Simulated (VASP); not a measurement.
# Li3Re5 (I4/mmm) in VASP: notebook

The runs below take Li3Re5 through single point, relaxation of volume and atoms at fixed shape, with PBEsol.

Program: VASP 6.6.1. These are calculated values, not measurements. Logs are shortened: lines on timing, memory, paths and dates and some standing lists are left out, and cuts for length are marked.

### 1 The cell of the first run

It takes space group I4/mmm (No. 139, tetragonal). Conventional cell: a = 5.322 Å, b = 5.322 Å, c = 7.526 Å, α = 90.00°, β = 90.00°, γ = 90.00°. Within 3.5 Å of Re (site symmetry 2/m) lie 6 Re at 2.66 Å and 6 Li at 2.66 Å. Within 3.5 Å of Re (site symmetry 4/mmm) lie 8 Re at 2.66 Å and 4 Li at 2.66 Å. Within 3.5 Å of Li (site symmetry mmm) lie 10 Re at 2.66 Å and 2 Li at 2.66 Å. Within 3.5 Å of Li (site symmetry 4/mmm) lie 8 Re at 2.66 Å and 4 Li at 2.66 Å.

### 2 Single point, PBEsol

Input file INCAR:

```
ALGO = Normal
EDIFF = 1E-6
ENCUT = 750
GGA = PS
GGA_COMPAT = F
ISIF = 2
ISMEAR = -1
LASPH = T
LCHARG = F
LREAL = F
LWAVE = F
NBANDS = 32
NELM = 120
PREC = Accurate
SIGMA = 0.05
```

Input file KPOINTS:

```
k-points
0
Gamma
  4 4 4
```

Input file POSCAR:

```
Li3Re5
1.0
    0.0000000000      3.7632047813      3.7632047813
    3.7632047813      0.0000000000      3.7632047813
    3.7632047813      3.7632047813      0.0000000000
Re Li
5 3
Direct
    0.0000000000      0.0000000000      0.0000000000
    0.0000000000      0.5000000000      0.5000000000
    0.5000000000      0.0000000000      0.0000000000
    0.5000000000      0.0000000000      0.5000000000
    0.5000000000      0.5000000000      0.5000000000
    0.0000000000      0.0000000000      0.5000000000
    0.0000000000      0.5000000000      0.0000000000
    0.5000000000      0.5000000000      0.0000000000
```

Potentials or basis: VASP PAW PBE potentials, release 64 (Re, Li_sv).

The run is started by

```bash
cat potpaw_PBE.64/Re/POTCAR potpaw_PBE.64/Li_sv/POTCAR > POTCAR
mpirun -np 1 vasp_std > vasp.out
```

OUTCAR:

```text
EDIFF = 1E-6
   ENCUT = 750
   GGA = PS
   ISIF = 2
   ISMEAR = -1
   LASPH = T
   LREAL = F
   NELM = 120
   PREC = Accurate

 ion  position               nearest neighbor table
   1  0.000  0.000  0.000-   3 2.66   6 2.66   7 2.66   2 2.66   4 2.66   6 2.66   2 2.66   7 2.66
                             8 2.66   3 2.66   4 2.66   8 2.66
   2  0.000  0.500  0.500-   5 2.66   6 2.66   7 2.66   1 2.66   7 2.66   8 2.66   1 2.66   4 2.66
                             6 2.66   4 2.66   5 2.66   8 2.66
   3  0.500  0.000  0.000-   1 2.66   4 2.66   8 2.66   4 2.66   5 2.66   6 2.66   5 2.66   7 2.66
                             8 2.66   1 2.66   6 2.66   7 2.66
   4  0.500  0.000  0.500-   3 2.66   5 2.66   6 2.66   1 2.66   3 2.66   8 2.66   2 2.66   5 2.66
                             8 2.66   1 2.66   2 2.66   6 2.66
   5  0.500  0.500  0.500-   2 2.66   4 2.66   8 2.66   3 2.66   7 2.66   8 2.66   3 2.66   4 2.66
                             6 2.66   2 2.66   6 2.66   7 2.66
   6  0.000  0.000  0.500-   1 2.66   2 2.66   4 2.66   1 2.66   3 2.66   2 2.66   5 2.66   3 2.66
                             4 2.66   5 2.66
   7  0.000  0.500  0.000-   1 2.66   2 2.66   2 2.66   5 2.66   1 2.66   3 2.66   3 2.66   5 2.66

   8  0.500  0.500  0.000-   3 2.66   5 2.66   2 2.66   4 2.66   5 2.66   1 2.66   3 2.66   4 2.66
                             1 2.66   2 2.66

  LATTYP: Found a face centered cubic cell.
 ALAT       =     7.5264095626

  Lattice vectors:

 A1 = (   0.0000000000,   3.7632047813,   3.7632047813)
 A2 = (   3.7632047813,   0.0000000000,   3.7632047813)
 A3 = (   3.7632047813,   3.7632047813,   0.0000000000)

Analysis of symmetry for initial positions (statically):
=====================================================================
 Subroutine PRICEL returns:
 Original cell was already a primitive cell.

 Routine SETGRP: Setting up the symmetry group for a
 face centered cubic supercell.

 Subroutine GETGRP returns: Found 16 space group operations
 (whereof  4 operations were pure point group operations)
 out of a pool of 48 trial point group operations.

The static configuration has the point symmetry C_2h.
 The point group associated with its full space group is D_4h.

Analysis of symmetry for dynamics (positions and initial velocities):
=====================================================================
 Subroutine PRICEL returns:
 Original cell was already a primitive cell.

 Routine SETGRP: Setting up the symmetry group for a
 face centered cubic supercell.

 Subroutine GETGRP returns: Found 16 space group operations
 (whereof  4 operations were pure point group operations)
 out of a pool of 48 trial point group operations.

The dynamic configuration has the point symmetry C_2h.
 The point group associated with its full space group is D_4h.

 Subroutine INISYM returns: Found 16 space group operations
 (whereof  4 operations are pure point group operations),
 and found     1 'primitive' translations

----------------------------------------------------------------------------------------

                                     Primitive cell

  volume of cell :     106.5868

  direct lattice vectors                    reciprocal lattice vectors
     0.000000000  3.763204781  3.763204781    -0.132865477  0.132865477  0.132865477
     3.763204781  0.000000000  3.763204781     0.132865477 -0.132865477  0.132865477
     3.763204781  3.763204781  0.000000000     0.132865477  0.132865477 -0.132865477

  length of vectors
     5.321975240  5.321975240  5.321975240     0.230129758  0.230129758  0.230129758

  position of ions in fractional coordinates (direct lattice)
     0.000000000  0.000000000  0.000000000
     0.000000000  0.500000000  0.500000000
     0.500000000  0.000000000  0.000000000
     0.500000000  0.000000000  0.500000000
     0.500000000  0.500000000  0.500000000
     0.000000000  0.000000000  0.500000000
     0.000000000  0.500000000  0.000000000
     0.500000000  0.500000000  0.000000000

  ion indices of the primitive-cell ions
   primitive index   ion index
                 1           1
                 2           2
                 3           3
                 4           4
                 5           5
                 6           6
                 7           7
                 8           8

----------------------------------------------------------------------------------------

 KPOINTS: k-points

Automatic generation of k-mesh.
 Grid dimensions read from file:
 generate k-points for:    4    4    4

 Generating k-lattice:

  Cartesian coordinates                     Fractional coordinates (reciprocal lattice)
    -0.033216369  0.033216369  0.033216369     0.250000000  0.000000000  0.000000000
     0.033216369 -0.033216369  0.033216369     0.000000000  0.250000000  0.000000000
     0.033216369  0.033216369 -0.033216369     0.000000000  0.000000000  0.250000000

  Length of vectors
     0.057532439  0.057532439  0.057532439

  Shift w.r.t. Gamma in fractional coordinates (k-lattice)
     0.000000000  0.000000000  0.000000000

 Subroutine IBZKPT returns following result:
 ===========================================

 Found     13 irreducible k-points:

 Following reciprocal coordinates:
            Coordinates               Weight
  0.000000  0.000000  0.000000      1.000000
  0.250000  0.000000  0.000000      8.000000
  0.500000  0.000000  0.000000      4.000000
  0.250000  0.250000  0.000000      4.000000
  0.000000  0.250000  0.250000      2.000000
  0.500000  0.250000  0.000000     16.000000
  0.000000  0.500000  0.250000      8.000000
 -0.250000  0.250000  0.000000      8.000000
  0.000000 -0.250000  0.250000      4.000000
  0.500000  0.500000  0.000000      2.000000
  0.000000  0.500000  0.500000      1.000000
 -0.250000  0.500000  0.250000      4.000000
  0.500000  0.250000 -0.250000      2.000000
   k-points           NKPTS =     13   k-points in BZ     NKDIM =     13   number of bands    NBANDS=     32
   number of dos      NEDOS =    301   number of ions     NIONS =      8
   total plane-waves  NPLWV = 110592
   dimension x,y,z NGX =    48 NGY =   48 NGZ =   48
   dimension x,y,z NGXF=    96 NGYF=   96 NGZF=   96
   ions per type =               5   3
   NGX,Y,Z   is equivalent  to a cutoff of  14.99, 14.99, 14.99 a.u.
   NGXF,Y,Z  is equivalent  to a cutoff of  29.99, 29.99, 29.99 a.u.
 SYSTEM =  unknown system
   PREC   = accura    normal or accurate (medium, high low for compatibility)
   ISTART =      0    job   : 0-new  1-cont  2-samecut
   ICHARG =      2    charge: 1-file 2-atom 10-const
   ISPIN  =      1    spin polarized calculation?
   LNONCOLLINEAR =      F non collinear calculations
   LSORBIT =      F    spin-orbit coupling
   LASPH  =      T    aspherical Exc in radial PAW
   ENCUT  =  750.0 eV  55.12 Ry    7.42 a.u.  11.88 11.88 11.88*2*pi/ulx,y,z
   NELM   =    120;   NELMIN=  2; NELMDL= -5     # of ELM steps
   EDIFF  = 0.1E-05   stopping-criterion for ELM
   LREAL  =      F    real-space projection
   EDIFFG = 0.1E-04   stopping-criterion for IOM
   NSW    =      0    number of steps for IOM
   IBRION =     -1    ionic relax: 0-MD 1-quasi-New 2-CG
   NFREE  =      0    steps in history (QN), initial steepest desc. (CG)
   ISIF   =      2    stress and relaxation
   ISYM   =      2    0-nonsym 1-usesym 2-fastsym
   POTIM  = 0.5000    time-step for ionic-motion
   TEBEG  =    0.0;   TEEND  =   0.0 temperature during run
   PSTRESS=    0.0 pullay stress
   NELECT =      44.0000    total number of electrons
   NUPDOWN=      -1.0000    fix difference up-down
   EMIN   =  10.00;   EMAX   =-10.00  energy-range for DOS
   EFERMI =   0.00;   METHOD = LEGACY
   ISMEAR =    -1;   SIGMA  =   0.05  broadening in eV -4-tet -1-fermi 0-gaus
   EFERMI_NEDOS =   21; number of points for ismear=-14 and -15
   IALGO  =     38    algorithm
   IMIX   =      4    mixing-type and parameters
     AMIX     =   0.40;   BMIX     =  1.00
     AMIX_MAG =   1.60;   BMIX_MAG =  1.00
  volume/ion in A,a.u.               =      13.32        89.91
  Fermi-wavevector in a.u.,A,eV,Ry     =   1.218965  2.303510 20.216563  1.485875
  Thomas-Fermi vector in A             =   2.354233
   LORBIT       =      0    0 simple, 1 ext, 2 COOP (PROOUT), +10 PAW based schemes
   GGA     = PS    functional components
   LHFCALC =     F    Hartree Fock is set to
   AEXX    =    0.0000 exact exchange contribution
   IVDW    =     0    specifies the selected vdW correction
   LEPSILON=     F    determine dielectric tensor
   LRPA    =     F    only Hartree local field effects (RPA)
 non-spin polarized calculation
  energy-cutoff  :      750.00
  volume of cell :      106.59
 maximum number of plane-waves:      4992
   NGX = 23   NGY = 23   NGZ = 23

 number of electron      43.9999997 magnetization

 Free energy of the ion-electron system (eV)
  ---------------------------------------------------
  ext. energy  EPLUGINS =         0.00000000
  ---------------------------------------------------
  free energy    TOTEN  =       -68.70926611 eV

  energy without entropy =      -68.65071321  energy(sigma->0) =      -68.67998966

 E-fermi :   6.2455     XC(G=0): -12.3317

 val. band max:        6.2316053958   @ k =   0.0000   0.0000   0.0000
 cond. band min:       6.2522919942   @ k =   0.0000   0.5000   0.2500
 fundamental gap:      0.0206865983
 Fermi energy:         6.2454574669

 k-point     1 :       0.0000    0.0000    0.0000
  band No.  band energies     occupation
      1     -37.9084      2.00000
      2     -37.5926      2.00000
      3     -37.5923      2.00000
      4      -2.7207      2.00000
      5      -0.0664      2.00000
      6       0.2871      2.00000
[... 24 lines left out ...]
     31       8.7345      0.00000
     32       9.0842      0.00000

 k-point     2 :       0.2500    0.0000    0.0000
  band No.  band energies     occupation
      1     -37.9074      2.00000
      2     -37.5924      2.00000
      3     -37.5917      2.00000
      4      -2.1213      2.00000
      5       0.2427      2.00000
      6       0.4499      2.00000
[... 377 lines left out ...]
 k-point    13 :       0.5000    0.2500   -0.2500
  band No.  band energies     occupation
      1     -37.9056      2.00000
      2     -37.5918      2.00000
      3     -37.5918      2.00000
      4      -0.2901      2.00000
      5       1.3231      2.00000
      6       1.3231      2.00000
[... 24 lines left out ...]
     31       8.6316      0.00000
     32       8.6316      0.00000

------------------------ aborting loop because EDIFF is reached ----------------------------------------

  FORCE on cell =-STRESS in cart. coord.  units (eV):
  Direction    XX          YY          ZZ          XY          YZ          ZX
  --------------------------------------------------------------------------------------
  -------------------------------------------------------------------------------------
  Total        6.8994067     -3.5708988     -3.5708988      0.0000000      0.0000000      0.0000000
  in kB      103.7095565    -53.6765479    -53.6765479      0.0000000      0.0000000      0.0000000
  external PRESSURE =      -1.2145131 kB  Pullay stress =       0.0000000 kB

 VOLUME and BASIS-vectors are now :
 -----------------------------------------------------------------------------
  energy-cutoff  :      750.00
  volume of cell :      106.59
      direct lattice vectors                 reciprocal lattice vectors
     0.000000000  3.763204781  3.763204781    -0.132865477  0.132865477  0.132865477
     3.763204781  0.000000000  3.763204781     0.132865477 -0.132865477  0.132865477
     3.763204781  3.763204781  0.000000000     0.132865477  0.132865477 -0.132865477

 POSITION                                       TOTAL-FORCE (eV/Angst)
 -----------------------------------------------------------------------------------
      0.00000      0.00000      0.00000         0.000000      0.000000     -0.000000
      3.76320      1.88160      1.88160         0.000000      0.000000      0.000000
      0.00000      1.88160      1.88160        -0.000000     -0.000000     -0.000000
      1.88160      3.76320      1.88160        -0.000000      0.000000      0.000000
      3.76320      3.76320      3.76320        -0.000000      0.000000     -0.000000
      1.88160      1.88160      0.00000         0.000000     -0.000000      0.000000
      1.88160      0.00000      1.88160        -0.000000      0.000000      0.000000
      1.88160      1.88160      3.76320        -0.000000      0.000000      0.000000
 -----------------------------------------------------------------------------------
    total drift:                                0.000000     -0.000000      0.000000

  FREE ENERGIE OF THE ION-ELECTRON SYSTEM (eV)
  ---------------------------------------------------
  free  energy   TOTEN  =       -68.7092661076 eV

  energy  without entropy=      -68.6507132062  energy(sigma->0) =      -68.67998966
```

It took 1.7 min on 1 thread of Intel Xeon Platinum 8488C (Sapphire Rapids), shared host; peak memory 0.35 GiB.

What came out:

```
Free energy            : -68.7093 eV
Pressure               : -0.1 GPa
Band gap on the k mesh : zero (bands 22 and 23 overlap by 1.47 eV)
```

Levels at points of the mesh, in eV from the Fermi level:
```
           k point  band 19  band 20  band 21  band 22  band 23  band 24  band 25  band 26
(0.00, 0.00, 0.00)    -0.01    -0.01     0.05     0.23     0.58     0.86     1.07     1.07
(0.50, 0.00, 0.00)    -1.93    -1.83    -1.11    -0.57     0.45     0.73     0.87     0.97
(0.50, 0.50, 0.00)    -1.73    -1.72    -1.69    -0.74    -0.54    -0.39    -0.18    -0.15
(0.00, 0.50, 0.50)    -1.99    -1.73    -0.93    -0.29    -0.29     0.72     0.72     0.90
```

Caveat: the k points lie up to 0.36 Å⁻¹ apart, too coarse for converged energies and pressures of a metal; the PAW data sets were made with another functional, which shifts forces and pressure a little; spin-orbit coupling is left out, which moves the levels of the heavy elements.

### 3 Single point, PBEsol

Input file INCAR:

```
PREC = Accurate ; ENCUT = 750
EDIFF = 1E-6 ; ISMEAR = -1
SIGMA = 0.05 ; LREAL = F
LASPH = T ; NELM = 120
ALGO = Normal ; ISIF = 2
LWAVE = F ; LCHARG = F
GGA = PS ; NBANDS = 32
GGA_COMPAT = F
```

Input file KPOINTS:

```
regular mesh
0
Gamma
  4 4 4
```

Input file POSCAR:

```
Li3Re5
1.0
    0.0000000000      3.7632047506      3.7632047506
    3.7632047506      0.0000000000      3.7632047506
    3.7632047506      3.7632047506      0.0000000000
Re Li
5 3
Direct
    0.0000000000      0.0000000000      0.0000000000
    0.0000000000      0.5000000000      0.0000000000
    0.0000000000      0.5000000000      0.5000000000
    0.5000000000      0.0000000000      0.5000000000
    0.5000000000      0.5000000000      0.5000000000
    0.0000000000      0.0000000000      0.5000000000
    0.5000000000      0.0000000000      0.0000000000
    0.5000000000      0.5000000000      0.0000000000
```

Potentials or basis: VASP PAW PBE potentials, release 64 (Re, Li_sv).

The run is started by

```bash
cat potpaw_PBE.64/Re/POTCAR potpaw_PBE.64/Li_sv/POTCAR > POTCAR
mpirun -np 1 vasp_std > vasp.out
```

Run time: 2 min. Hardware: 1 thread of Intel Xeon Platinum 8488C (Sapphire Rapids), shared host; peak memory 0.35 GiB.

The run converged. Its results:

- Free energy: -68.7093 eV
- Pressure: -0.1 GPa
- Band gap on the k mesh: zero (bands 22 and 23 overlap by 1.47 eV)

Stress tensor (GPa, compression positive):
```
-5.37  0.00  0.00
 0.00 10.37  0.00
 0.00  0.00 -5.37
```

Levels at points of the mesh, in eV from the Fermi level:
```
           k point  band 19  band 20  band 21  band 22  band 23  band 24  band 25  band 26
(0.00, 0.00, 0.00)    -0.01    -0.01     0.05     0.23     0.58     0.86     1.07     1.07
(0.50, 0.00, 0.00)    -1.93    -1.83    -1.11    -0.57     0.45     0.73     0.87     0.97
(0.50, 0.50, 0.00)    -1.73    -1.72    -1.69    -0.74    -0.54    -0.39    -0.18    -0.15
(0.50, 0.00, 0.50)    -1.99    -1.73    -0.93    -0.29    -0.29     0.72     0.72     0.90
```

Caveat: the k points lie up to 0.36 Å⁻¹ apart, too coarse for converged energies and pressures of a metal; the PAW data sets were made with another functional, which shifts forces and pressure a little; spin-orbit coupling is left out, which moves the levels of the heavy elements.

### 4 Relaxation of volume and atoms at fixed shape, PBEsol

This run uses another cell than the first one, of 17.09 Å³/atom.

Input file INCAR:

```
SYSTEM = Li3Re5
ALGO = Normal ; EDIFF = 1E-7
EDIFFG = -0.02 ; ENCUT = 750
GGA = PS ; GGA_COMPAT = .False.
IBRION = 2 ; ISIF = 8
ISMEAR = -1 ; LASPH = .True.
LCHARG = .False. ; LREAL = .False.
LWAVE = .False. ; NELM = 120
NELMIN = 4 ; NSW = 60
PREC = Accurate ; SIGMA = 0.05
```

Input file KPOINTS:

```
k-points
0
Gamma
  4 4 4
  0 0 0
```

Input file POSCAR:

```
Li3Re5
1.0
    0.0000000000      4.0887500000      4.0887500000
    4.0887500000      0.0000000000      4.0887500000
    4.0887500000      4.0887500000      0.0000000000
Re Li
5 3
Direct
    0.0000000000      0.0000000000      0.0000000000
    0.0000000000      0.5000000000      0.5000000000
    0.5000000000      0.0000000000      0.0000000000
    0.5000000000      0.0000000000      0.5000000000
    0.5000000000      0.5000000000      0.5000000000
    0.0000000000      0.0000000000      0.5000000000
    0.0000000000      0.5000000000      0.0000000000
    0.5000000000      0.5000000000      0.0000000000
```

The run is started by

```bash
cat potpaw_PBE.64/Re/POTCAR potpaw_PBE.64/Li_sv/POTCAR > POTCAR
mpirun -np 1 vasp_std > vasp.out
```

Run time: 33 min. Hardware: 1 thread of Intel Xeon Platinum 8488C (Sapphire Rapids), shared host; peak memory 0.48 GiB.

It converged, with:

| Quantity | Value |
| --- | --- |
| Free energy | -68.7168 eV |
| Relaxed volume | 13.32 Å³/atom |
| Relaxed cell | a = 5.321 Å, b = 5.321 Å, c = 5.321 Å, α = 60.00°, β = 60.00°, γ = 60.00° |
| Space group after relaxing (to 0.1 Å) | I4/mmm (No. 139) |
| Pressure after relaxing | 0.0 GPa |

Stress tensor (GPa, compression positive):
```
10.46  0.00  0.00
 0.00 -5.21  0.00
 0.00  0.00 -5.21
```

Final structure:
```yaml
crystal:
  lattice:
    - [0.00000, 3.76276, 3.76276]
    - [3.76276, 0.00000, 3.76276]
    - [3.76276, 3.76276, 0.00000]
  atoms:
    - { symbol: Re, position: [0.00000, 0.00000, 0.00000] }
    - { symbol: Re, position: [0.00000, 0.50000, 0.50000] }
    - { symbol: Re, position: [0.50000, 0.00000, 0.00000] }
    - { symbol: Re, position: [0.50000, 0.00000, 0.50000] }
    - { symbol: Re, position: [0.50000, 0.50000, 0.50000] }
    - { symbol: Li, position: [0.00000, 0.00000, 0.50000] }
    - { symbol: Li, position: [0.00000, 0.50000, 0.00000] }
    - { symbol: Li, position: [0.50000, 0.50000, 0.00000] }
```

Levels at points of the mesh, in eV from the Fermi level:
| k point | band 18 | band 19 | band 20 | band 21 | band 22 | band 23 | band 24 | band 25 | band 26 | band 27 |
| --- | --- | --- | --- | --- | --- | --- | --- | --- | --- | --- |
| (0.00, 0.00, 0.00) | -0.06 | -0.01 | -0.01 | 0.05 | 0.23 | 0.58 | 0.86 | 1.07 | 1.07 | 1.38 |
| (0.50, 0.00, 0.00) | -1.99 | -1.93 | -1.83 | -1.12 | -0.57 | 0.45 | 0.73 | 0.87 | 0.97 | 1.11 |
| (0.50, 0.50, 0.00) | -1.73 | -1.73 | -1.73 | -1.69 | -0.74 | -0.54 | -0.39 | -0.18 | -0.16 | -0.03 |
| (0.00, 0.50, 0.50) | -1.99 | -1.99 | -1.73 | -0.93 | -0.29 | -0.29 | 0.72 | 0.72 | 0.90 | 1.02 |

Caveat: the volume moved by over 15 % at a fixed basis, so the end points are rough; the highest band isn't always empty, so the run may have too few bands; the PAW data sets were made with another functional, which shifts forces and pressure a little; spin-orbit coupling is left out, which moves the levels of the heavy elements.

[end of part 1 of 2]

The gap in the log of VASP goes by the Fermi energy; the results here count the filled bands.

A closer look at the VASP input:

The output of one of the VASP runs behind these results (step 4: Li3Re5, PBEsol, 4×4×4 mesh) holds a warning:

```
Your highest band is occupied at some k-points! Unless you are
performing a calculation for an insulator or semiconductor, without
unoccupied bands, you have included TOO FEW BANDS!! Please increase
the parameter NBANDS in file INCAR to ensure that the highest band
is unoccupied at all k-points. It is always recommended to include
a few unoccupied bands to accelerate the convergence of
molecular-dynamics runs (even for insulators or semiconductors),
since the presence of unoccupied bands improves wavefunction
prediction and helps to suppress 'band-crossings'.
```

With 27 bands the highest one wasn't always empty. A run without an empty band can't tell whether further states should be occupied, and if they should, its results are off.

So the calculation was run again with this line in the INCAR, all else as before:

```
NBANDS = 38
```

The warning no longer appears.

|  | first run | second run |
| --- | --- | --- |
| energy per atom, σ → 0 (eV) | -8.5860 | -8.5860 |
| relaxed volume per atom (Å³) | 13.32 | 13.32 |
| relaxed length of the first cell vector (Å) | 5.321 | 5.321 |

Here the values hardly move, which could only be known by checking.

Both runs used VASP 6.6.1, the later one in a build with local bug fixes. The second took 13 min on one core of an Intel Xeon Platinum 8375C, on a shared host.
